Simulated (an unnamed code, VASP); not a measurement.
## Two plane-wave programs on MgO

INCAR

```
SYSTEM = MgO
  PREC = Accurate
  ENCUT = 600
  EDIFF = 1E-6
  ISMEAR = 0
  SIGMA = 0.1
  LREAL = .FALSE.
  LASPH = .TRUE.
  NELM = 120
  ALGO = Normal
  ISIF = 2
  LWAVE = .FALSE.
  LCHARG = .FALSE.
  GGA = CA
  NBANDS = 15
  GGA_COMPAT = .FALSE.
```

KPOINTS

```
Automatic mesh
0
G
  9 9 6
  0 0 0
```

The input POSCAR:

```
MgO
1.0
    2.9380209034      0.0000000000      0.0000000000
   -1.4690104517      2.5444007392      0.0000000000
    0.0000000000      0.0000000000      2.6796800000
Mg O
1 1
Direct
    0.0000000000      0.0000000000      0.0000000000
    0.3333333300      0.6666666700      0.5000000000
```

Input for the unnamed code:

```yaml
crystal:
  lattice:
    - [2.9380209034, 0.0, 0.0]
    - [-1.4690104517, 2.5444007392, 0.0]
    - [0.0, 0.0, 2.67968]
  atoms:
    - { symbol: Mg, position: [0.0, 0.0, 0.0] }
    - { symbol: O, position: [0.33333333, 0.66666667, 0.5] }
basis:
  ecutwfc: 420
kpoints:
  mp_grid: { grid: [9, 9, 6] }
hamiltonian:
  xc: lda
scf:
  occupations: { method: gaussian, width: 0.1 }
output:
  forces: true
  stress: true
  eigenvalues: true
```

Alike in both runs: task single point; functional LDA; k mesh 9 × 9 × 6; occupations gaussian, width 0.1 eV; no spin polarisation.

```csv
,VASP,unnamed code
version,VASP 6.6.1,unnamed code
potentials or method,"VASP PAW LDA potentials, release 64 (Mg_sv, O), cutoff 600 eV","scalar-relativistic, plane waves, PAW"
valence electrons in the cell,16,16
```

The unnamed code gave:

```
gap on the k mesh at the Fermi level (eV) : 2.95
least direct gap on the mesh (eV)         : 3.35
```

Problem. What did VASP give for the same quantities?

Solution. gap on the k mesh at the Fermi level (eV): 2.97; least direct gap on the mesh (eV): 3.37.

LDA's correlation is that of Perdew and Zunger in VASP and of Perdew and Wang (1992) in the unnamed code.

Noted on VASP's run: the cutoff is short for stress, so the pressure is rough.

Follow-up:

There is a fault in the input of the VASP run above. ENCUT = 600 eV leaves little margin over the default cutoff (ENMAX) of the Mg_sv potential. An incomplete basis shows most in the stress, where it acts as a false pressure (Pulay stress), and so also in a relaxed cell. The usual choice for stresses is about 1.3 times the largest ENMAX.

So the calculation was run again with this line in the INCAR, all else as before:

```
ENCUT = 650
```

|  | first run | second run |
| --- | --- | --- |
| pressure (GPa) | -9.28 | -9.61 |
| gap on the k mesh (eV) | 2.97 | 2.97 |

With the change the pressure falls by 0.33 GPa. As far as this setting goes, the second run's values are the better ones. The other settings and the input cell are as before, and weren't tested.

Both runs used VASP 6.6.1, the later one in a build with local bug fixes that don't change this comparison.

Launch command of the VASP run:

```sh
cat potpaw_LDA.64/Mg_sv/POTCAR potpaw_LDA.64/O/POTCAR > POTCAR
mpirun -np 1 vasp_std > vasp.out
```
